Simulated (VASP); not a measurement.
**Sc3C: relaxation of cell and atoms with PBE**

Sc3C:

```xyz
4
Lattice="4.0002 0.0000 0.0000 0.0000 4.0002 0.0000 0.0000 0.0000 4.0002" Properties=species:S:1:pos:R:3 pbc="T T T"
Sc    0.0000    2.0001    2.0001
Sc    2.0001    0.0000    2.0001
Sc    2.0001    2.0001    0.0000
C     0.0000    0.0000    0.0000
```

```json
{
 "Program": "VASP 6.6.1",
 "Task": "relaxation of cell and atoms",
 "Functional": "PBE",
 "Potentials or basis": "VASP PAW PBE potentials, release 64 (Sc_sv, C)",
 "Cutoff": "600 eV",
 "k mesh": "12 × 12 × 12",
 "Occupations": "gaussian, width 0.1 eV",
 "Spin": "no spin polarisation",
 "Dipole correction": "no",
 "Further INCAR settings": "ALGO = Normal; EDIFF = 1e-06; IBRION = 2; EDIFFG = -0.01; NSW = 100; ISIF = 3"
}
```

```
Relaxed volume                        : 16.24 Å³/atom
Relaxed cell                          : a = 4.020 Å, b = 4.020 Å, c = 4.020 Å, α = 90.00°, β = 90.00°, γ = 90.00°
Space group after relaxing (to 0.1 Å) : Pm-3m (No. 221)
Energy gained by relaxing             : 0.7 meV/atom
Ionic steps                           : 2
Pressure after relaxing               : -0.1 GPa
```

Step by step:
| step | energy change (eV) | largest force (eV/Å) | pressure (GPa) | volume (Å³) |
| --- | --- | --- | --- | --- |
| 1 | 0.0000 | 0.0000 | 1.02 | 64.01 |
| 2 | -0.0028 | 0.0000 | -0.09 | 64.96 |

Final structure:
```
Sc C
1.0
     4.01985    0.00000    0.00000
     0.00000    4.01985    0.00000
     0.00000    0.00000    4.01985
Sc C
3 1
Direct
  0.00000 0.50000 0.50000
  0.50000 0.00000 0.50000
  0.50000 0.50000 0.00000
  0.00000 0.00000 0.00000
```

Levels at points of the mesh, in eV from the Fermi level:
```csv
k point,band 15,band 16,band 17,band 18,band 19,band 20,band 21,band 22
"(0.00, 0.00, 0.00)",-1.12,-1.12,-0.99,-0.99,-0.99,-0.81,-0.81,-0.81
"(0.50, 0.00, 0.00)",-2.11,-2.08,-2.08,-0.30,0.45,1.26,1.26,1.50
"(0.50, 0.50, 0.00)",-3.46,-2.43,-1.00,0.20,0.20,0.21,1.46,1.46
"(0.50, 0.50, 0.50)",-2.15,-2.15,-1.54,-1.54,-1.54,1.46,1.46,1.46
```

Run time: 4.3 min on 1 thread of Intel Xeon 8259CL, with other jobs on the host, peak memory 0.27 GiB.

Caveat: the highest band isn't always empty, so the run may have too few bands.

Checking the settings:

The output of the VASP run above holds a warning:

```
Your highest band is occupied at some k-points! Unless you are
performing a calculation for an insulator or semiconductor, without
unoccupied bands, you have included TOO FEW BANDS!! Please increase
the parameter NBANDS in file INCAR to ensure that the highest band
is unoccupied at all k-points. It is always recommended to include
a few unoccupied bands to accelerate the convergence of
molecular-dynamics runs (even for insulators or semiconductors),
since the presence of unoccupied bands improves wavefunction
prediction and helps to suppress 'band-crossings'.
```

With 22 bands the highest one wasn't always empty. A run without an empty band can't tell whether further states should be occupied, and if they should, its results are off.

So the calculation was run again with this line in the INCAR, and nothing else changed:

```
NBANDS = 31
```

The warning no longer appears.

|  | first run | second run |
| --- | --- | --- |
| relaxed volume per atom (Å³) | 16.24 | 16.22 |
| relaxed length of the first cell vector (Å) | 4.020 | 4.018 |

Here the values hardly move, which could only be known by checking.

Both runs used VASP 6.6.1, the later one in a build with local bug fixes. The second took 224 s on one core of an Intel Xeon 6975P-C, on a shared host.

The calculation was started with:

```sh
cat potpaw_PBE.64/Sc_sv/POTCAR potpaw_PBE.64/C/POTCAR > POTCAR
mpirun -np 1 vasp_std > vasp.out
```
